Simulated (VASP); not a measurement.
# Re (an interface model) in VASP: notebook

Aim: see how the results for Re (an interface model) move with the level of theory and the settings. Levels: PBE, PBE+D3(BJ). Tasks: relaxation of cell and atoms, single point.

Everything below comes from runs of VASP 6.6.1. Logs are shortened: lines on timing, memory, paths and dates and some standing lists are left out, and cuts for length are marked.

**1. The structure**

The cell holds a interface, 8 atoms: a = 2.776 Å, b = 2.776 Å, c = 17.902 Å, α = 90.00°, β = 90.00°, γ = 120.00°.

The cell was built by a generator and needn't be a form met in nature.

**2. Relaxation of cell and atoms, PBE**

INCAR reads:

```
ALGO = Normal
EDIFF = 1E-6
EDIFFG = -0.01
ENCUT = 520
GGA = PE
IBRION = 2
ISIF = 3
ISMEAR = 1
KPAR = 4
LASPH = T
LATTICE_CONSTRAINTS = .FALSE. .FALSE. .TRUE.
LCHARG = F
LREAL = F
LWAVE = F
NELM = 120
NSW = 90
PREC = Accurate
SIGMA = 0.1
```

KPOINTS reads:

```
k-points
0
Gamma
  19 19 5
```

POSCAR reads:

```
Re
1.0
    2.7757631600      0.0000000000      0.0000000000
   -1.3878815800      2.4038813900      0.0000000000
    0.0000000000      0.0000000000     17.9016609400
Re
8
Direct
    0.0000000000      0.0000000000      0.0000000000
    0.3333330000      0.6666670000      0.1250000000
    0.0000000000      0.0000000000      0.2500000000
    0.3333330000      0.6666670000      0.3750000000
    0.6666670000      0.3333330000      0.5000000000
    0.3333330000      0.6666670000      0.6250000000
    0.6666670000      0.3333330000      0.7500000000
    0.3333330000      0.6666670000      0.8750000000
```

Potentials or basis: VASP PAW PBE potentials, release 64 (Re).

The run is started by

```sh
> cat potpaw_PBE.64/Re/POTCAR > POTCAR
> mpirun -np 4 vasp_std > vasp.out
```

OUTCAR:

```text
EDIFF = 1E-6
   EDIFFG = -0.01
   ENCUT = 520
   GGA = PE
   IBRION = 2
   ISIF = 3
   ISMEAR = 1
   LASPH = T
   LREAL = F
   NELM = 120
   NSW = 90
   PREC = Accurate

 ion  position               nearest neighbor table
   1  0.000  0.000  0.000-   2 2.75   8 2.75   2 2.75   8 2.75   2 2.75   8 2.75
   2  0.333  0.667  0.125-   1 2.75   3 2.75   1 2.75   3 2.75   1 2.75   3 2.75
   3  0.000  0.000  0.250-   2 2.75   4 2.75   2 2.75   4 2.75   2 2.75   4 2.75
   4  0.333  0.667  0.375-   5 2.75   3 2.75   5 2.75   3 2.75   3 2.75   5 2.75
   5  0.667  0.333  0.500-   4 2.75   6 2.75   4 2.75   6 2.75   4 2.75   6 2.75
   6  0.333  0.667  0.625-   5 2.75   7 2.75   5 2.75   7 2.75   5 2.75   7 2.75
   7  0.667  0.333  0.750-   6 2.75   8 2.75   6 2.75   8 2.75   6 2.75   8 2.75
   8  0.333  0.667  0.875-   7 2.75   1 2.75   7 2.75   1 2.75   1 2.75   7 2.75

  LATTYP: Found a hexagonal cell.
 ALAT       =     2.7757631600
 C/A-ratio  =     6.4492753553

  Lattice vectors:

 A1 = (   2.7757631600,   0.0000000000,   0.0000000000)
 A2 = (  -1.3878815800,   2.4038813900,   0.0000000000)
 A3 = (   0.0000000000,   0.0000000000,  17.9016609400)

Analysis of symmetry for initial positions (statically):
=====================================================================
 Subroutine PRICEL returns:
 Original cell was already a primitive cell.

 Routine SETGRP: Setting up the symmetry group for a
 hexagonal supercell.

 Subroutine GETGRP returns: Found 24 space group operations
 (whereof  6 operations were pure point group operations)
 out of a pool of 24 trial point group operations.

The static configuration has the point symmetry C_3v.
 The point group associated with its full space group is D_6h.

Analysis of symmetry for dynamics (positions and initial velocities):
=====================================================================
 Subroutine PRICEL returns:
 Original cell was already a primitive cell.

 Routine SETGRP: Setting up the symmetry group for a
 hexagonal supercell.

 Subroutine GETGRP returns: Found 24 space group operations
 (whereof  6 operations were pure point group operations)
 out of a pool of 24 trial point group operations.

The dynamic configuration has the point symmetry C_3v.
 The point group associated with its full space group is D_6h.

 Subroutine INISYM returns: Found 24 space group operations
 (whereof  6 operations are pure point group operations),
 and found     1 'primitive' translations

----------------------------------------------------------------------------------------

                                     Primitive cell

  volume of cell :     119.4507

  direct lattice vectors                    reciprocal lattice vectors
     2.775763160  0.000000000  0.000000000     0.360261284  0.207996951  0.000000000
    -1.387881580  2.403881390  0.000000000     0.000000000  0.415993902  0.000000000
     0.000000000  0.000000000 17.901660940     0.000000000  0.000000000  0.055860738

  length of vectors
     2.775763160  2.775763141 17.901660940     0.415993899  0.415993902  0.055860738

  position of ions in fractional coordinates (direct lattice)
     0.000000000  0.000000000  0.000000000
     0.333333000  0.666667000  0.125000000
     0.000000000  0.000000000  0.250000000
     0.333333000  0.666667000  0.375000000
     0.666667000  0.333333000  0.500000000
     0.333333000  0.666667000  0.625000000
     0.666667000  0.333333000  0.750000000
     0.333333000  0.666667000  0.875000000

  ion indices of the primitive-cell ions
   primitive index   ion index
                 1           1
                 2           2
                 3           3
                 4           4
                 5           5
                 6           6
                 7           7
                 8           8

----------------------------------------------------------------------------------------

 KPOINTS: k-points

Automatic generation of k-mesh.
 Grid dimensions read from file:
 generate k-points for:   19   19    5

 Generating k-lattice:

  Cartesian coordinates                     Fractional coordinates (reciprocal lattice)
     0.018961120  0.010947208  0.000000000     0.052631579  0.000000000  0.000000000
     0.000000000  0.021894416  0.000000000     0.000000000  0.052631579  0.000000000
     0.000000000  0.000000000  0.011172148     0.000000000  0.000000000  0.200000000

  Length of vectors
     0.021894416  0.021894416  0.011172148

  Shift w.r.t. Gamma in fractional coordinates (k-lattice)
     0.000000000  0.000000000  0.000000000

 Subroutine IBZKPT returns following result:
 ===========================================

 Found    120 irreducible k-points:

 Following reciprocal coordinates:
            Coordinates               Weight
  0.000000  0.000000  0.000000      1.000000
  0.052632  0.000000  0.000000      6.000000
  0.105263  0.000000  0.000000      6.000000
  0.157895  0.000000  0.000000      6.000000
  0.210526  0.000000  0.000000      6.000000
  0.263158  0.000000  0.000000      6.000000
[... 16 lines left out ...]
  0.263158  0.105263  0.000000     12.000000
  0.315789  0.105263  0.000000     12.000000
 [... further k-points ...]
   k-points           NKPTS =    120   k-points in BZ     NKDIM =    120   number of bands    NBANDS=     33
   number of dos      NEDOS =    301   number of ions     NIONS =      8
   total plane-waves  NPLWV =  80640
   dimension x,y,z NGX =    24 NGY =   24 NGZ =  140
   dimension x,y,z NGXF=    48 NGYF=   48 NGZF=  280
   ions per type =               8
   NGX,Y,Z   is equivalent  to a cutoff of  14.37, 14.37, 13.00 a.u.
   NGXF,Y,Z  is equivalent  to a cutoff of  28.75, 28.75, 26.00 a.u.
 SYSTEM =  unknown system
   PREC   = accura    normal or accurate (medium, high low for compatibility)
   ISTART =      0    job   : 0-new  1-cont  2-samecut
   ICHARG =      2    charge: 1-file 2-atom 10-const
   ISPIN  =      1    spin polarized calculation?
   LNONCOLLINEAR =      F non collinear calculations
   LSORBIT =      F    spin-orbit coupling
   LASPH  =      T    aspherical Exc in radial PAW
   ENCUT  =  520.0 eV  38.22 Ry    6.18 a.u.   5.16  5.16 33.29*2*pi/ulx,y,z
   NELM   =    120;   NELMIN=  2; NELMDL= -5     # of ELM steps
   EDIFF  = 0.1E-05   stopping-criterion for ELM
   LREAL  =      F    real-space projection
   EDIFFG = -.1E-01   stopping-criterion for IOM
   NSW    =     90    number of steps for IOM
   IBRION =      2    ionic relax: 0-MD 1-quasi-New 2-CG
   NFREE  =      1    steps in history (QN), initial steepest desc. (CG)
   ISIF   =      3    stress and relaxation
   ISYM   =      2    0-nonsym 1-usesym 2-fastsym
   POTIM  = 0.5000    time-step for ionic-motion
   TEBEG  =    0.0;   TEEND  =   0.0 temperature during run
   PSTRESS=    0.0 pullay stress
   NELECT =      56.0000    total number of electrons
   NUPDOWN=      -1.0000    fix difference up-down
   EMIN   =  10.00;   EMAX   =-10.00  energy-range for DOS
   EFERMI =   0.00;   METHOD = LEGACY
   ISMEAR =     1;   SIGMA  =   0.10  broadening in eV -4-tet -1-fermi 0-gaus
   EFERMI_NEDOS =   21; number of points for ismear=-14 and -15
   IALGO  =     38    algorithm
   IMIX   =      4    mixing-type and parameters
     AMIX     =   0.40;   BMIX     =  1.00
     AMIX_MAG =   1.60;   BMIX_MAG =  1.00
  volume/ion in A,a.u.               =      14.93       100.76
  Fermi-wavevector in a.u.,A,eV,Ry     =   1.271768  2.403293 22.005982  1.617394
  Thomas-Fermi vector in A             =   2.404683
   LORBIT       =      0    0 simple, 1 ext, 2 COOP (PROOUT), +10 PAW based schemes
   GGA     = PE    functional components
   LHFCALC =     F    Hartree Fock is set to
   AEXX    =    0.0000 exact exchange contribution
   IVDW    =     0    specifies the selected vdW correction
   LEPSILON=     F    determine dielectric tensor
   LRPA    =     F    only Hartree local field effects (RPA)
 conjugate gradient relaxation of ions
 non-spin polarized calculation
 Methfessel and Paxton  Order N= 1 SIGMA  =   0.10
  energy-cutoff  :      520.00
  volume of cell :      119.45
 maximum number of plane-waves:      3240
 NGX is ok and might be reduce to    24
   NGX = 11   NGY = 11   NGZ = 67

 number of electron      55.9999998 magnetization

 Free energy of the ion-electron system (eV)
  ---------------------------------------------------
  ext. energy  EPLUGINS =         0.00000000
  ---------------------------------------------------
  free energy    TOTEN  =       -99.37467697 eV

  energy without entropy =      -99.37549710  energy(sigma->0) =      -99.37495035

 E-fermi :   7.7574     XC(G=0): -13.6495

 val. band max:        7.7539180624   @ k =   0.4737   0.0526   0.2000
 cond. band min:       7.7644058345   @ k =   0.3158   0.2632   0.0000
 fundamental gap:      0.0104877721
 Fermi energy:         7.7573933280

 k-point     1 :       0.0000    0.0000    0.0000
  band No.  band energies     occupation
      1      -2.0606      2.00000
      2      -1.3851      2.00000
      3      -1.3219      2.00000
      4       0.2497      2.00000
      5       0.2900      2.00000
      6       1.1417      2.00000
[... 25 lines left out ...]
     32       8.2020     -0.00000
     33       8.2149     -0.00000

 k-point     2 :       0.0526    0.0000    0.0000
  band No.  band energies     occupation
      1      -1.9487      2.00000
      2      -1.2786      2.00000
      3      -1.2156      2.00000
      4       0.3549      2.00000
      5       0.3948      2.00000
      6       1.2547      2.00000
[... 25 lines left out ...]
     32       7.8425     -0.00376
     33       8.0843     -0.00004
[... 754 lines left out ...]
     32       8.9243     -0.00000
     33       9.6565     -0.00000

 k-point    24 :       0.3158    0.1053    0.0000
  band No.  band energies     occupation
      1       1.5600      2.00000
      2       1.5926      2.00000
      3       1.8443      2.00000
      4       1.9557      2.00000
      5       2.0929      2.00000
      6       2.5241      2.00000
[... 25 lines left out ...]
     32       9.5898     -0.00000
     33      10.0829      0.00000

 [... further k-points ...]

------------------------ aborting loop because EDIFF is reached ----------------------------------------

  FORCE on cell =-STRESS in cart. coord.  units (eV):
  Direction    XX          YY          ZZ          XY          YZ          ZX
  --------------------------------------------------------------------------------------
  -------------------------------------------------------------------------------------
  Total       -0.1442880     -0.1442880      0.0768789      0.0000000      0.0000000      0.0000000
  in kB       -1.9353168     -1.9353168      1.0311665      0.0000000      0.0000000      0.0000000
  external PRESSURE =      -0.9464890 kB  Pullay stress =       0.0000000 kB

 VOLUME and BASIS-vectors are now :
 -----------------------------------------------------------------------------
  energy-cutoff  :      520.00
  volume of cell :      119.45
      direct lattice vectors                 reciprocal lattice vectors
     2.775763160  0.000000000  0.000000000     0.360261284  0.207996951  0.000000000
    -1.387881580  2.403881390  0.000000000     0.000000000  0.415993902  0.000000000
     0.000000000  0.000000000 17.901660940     0.000000000  0.000000000  0.055860738

 POSITION                                       TOTAL-FORCE (eV/Angst)
 -----------------------------------------------------------------------------------
      0.00000      0.00000      0.00000         0.000000     -0.000000      0.004883
     -0.00000      1.60259      2.23771        -0.000000      0.000000      0.000000
      0.00000      0.00000      4.47542        -0.000000     -0.000000     -0.004883
     -0.00000      1.60259      6.71312         0.000000      0.000000      0.000000
      1.38788      0.80129      8.95083         0.000000      0.000000      0.004883
     -0.00000      1.60259     11.18854         0.000000     -0.000000      0.000000
      1.38788      0.80129     13.42625        -0.000000     -0.000000     -0.004883
     -0.00000      1.60259     15.66395        -0.000000     -0.000000      0.000000
 -----------------------------------------------------------------------------------
    total drift:                                0.000086     -0.000050      0.000000

  FREE ENERGIE OF THE ION-ELECTRON SYSTEM (eV)
  ---------------------------------------------------
  free  energy   TOTEN  =       -99.3746769685 eV

  energy  without entropy=      -99.3754971003  energy(sigma->0) =      -99.37495035

 reached required accuracy - stopping structural energy minimisation
```

It took 9.4 min on 4 MPI ranks of Intel Xeon Platinum 8488C (Sapphire Rapids), shared host; peak memory 0.52 GiB.

Results:

```
Free energy                  : -99.3747 eV
Pressure after relaxing      : -0.1 GPa
Largest force after relaxing : 0.005 eV/Å
```

Forces on the atoms (eV/Å):
```
Re   0.000  0.000  0.005
Re   0.000  0.000  0.000
Re   0.000  0.000 -0.005
Re   0.000  0.000  0.000
Re   0.000  0.000  0.005
Re   0.000  0.000  0.000
Re   0.000  0.000 -0.005
Re   0.000  0.000  0.000
```

Final structure:
```xyz
8
Lattice="2.7758 0.0000 0.0000 -1.3879 2.4039 0.0000 0.0000 0.0000 17.9017" Properties=species:S:1:pos:R:3 pbc="T T T"
Re    0.0000    0.0000    0.0000
Re    0.0000    1.6026    2.2377
Re    0.0000    0.0000    4.4754
Re    0.0000    1.6026    6.7131
Re    1.3879    0.8013    8.9508
Re    0.0000    1.6026   11.1885
Re    1.3879    0.8013   13.4262
Re    0.0000    1.6026   15.6640
```

Levels at points of the mesh, in eV from the Fermi level:
```tsv
k point	band 26	band 27	band 28	band 29	band 30	band 31
(0.00, 0.00, 0.00)	-1.08	-1.03	-1.02	-1.02	-0.95	-0.95
```

Caveat: the relaxation stopped at its first step, so nothing moved; the bands computed are all filled at some k points, so no gap is given. The run has no spin-orbit coupling, so splittings on Re are missing.

[end of part 1 of 2]

Checking the settings:

There is a warning in the output of one of the VASP runs behind these results (Re, PBE, 19×19×5 mesh):

```
Your highest band is occupied at some k-points! Unless you are
performing a calculation for an insulator or semiconductor, without
unoccupied bands, you have included TOO FEW BANDS!! Please increase
the parameter NBANDS in file INCAR to ensure that the highest band
is unoccupied at all k-points. It is always recommended to include
a few unoccupied bands to accelerate the convergence of
molecular-dynamics runs (even for insulators or semiconductors),
since the presence of unoccupied bands improves wavefunction
prediction and helps to suppress 'band-crossings'.
```

With 33 bands the highest one wasn't always empty. A run without an empty band can't tell whether further states should be occupied, and if they should, its results are off.

So the calculation was run again with this line in the INCAR, all else as before:

```
NBANDS = 47
```

The warning no longer appears.

|  | first run | second run |
| --- | --- | --- |
| energy per atom, σ → 0 (eV) | -12.4219 | -12.4220 |
| relaxed volume per atom (Å³) | 14.93 | 14.93 |

Here the values hardly move, which could only be known by checking. Both runs hold part of the cell fixed (LATTICE_CONSTRAINTS).

Both runs used VASP 6.6.1, the later one in a build with local bug fixes. The second took 15 min on one core of an Intel Xeon Platinum 8259CL, on a shared host.
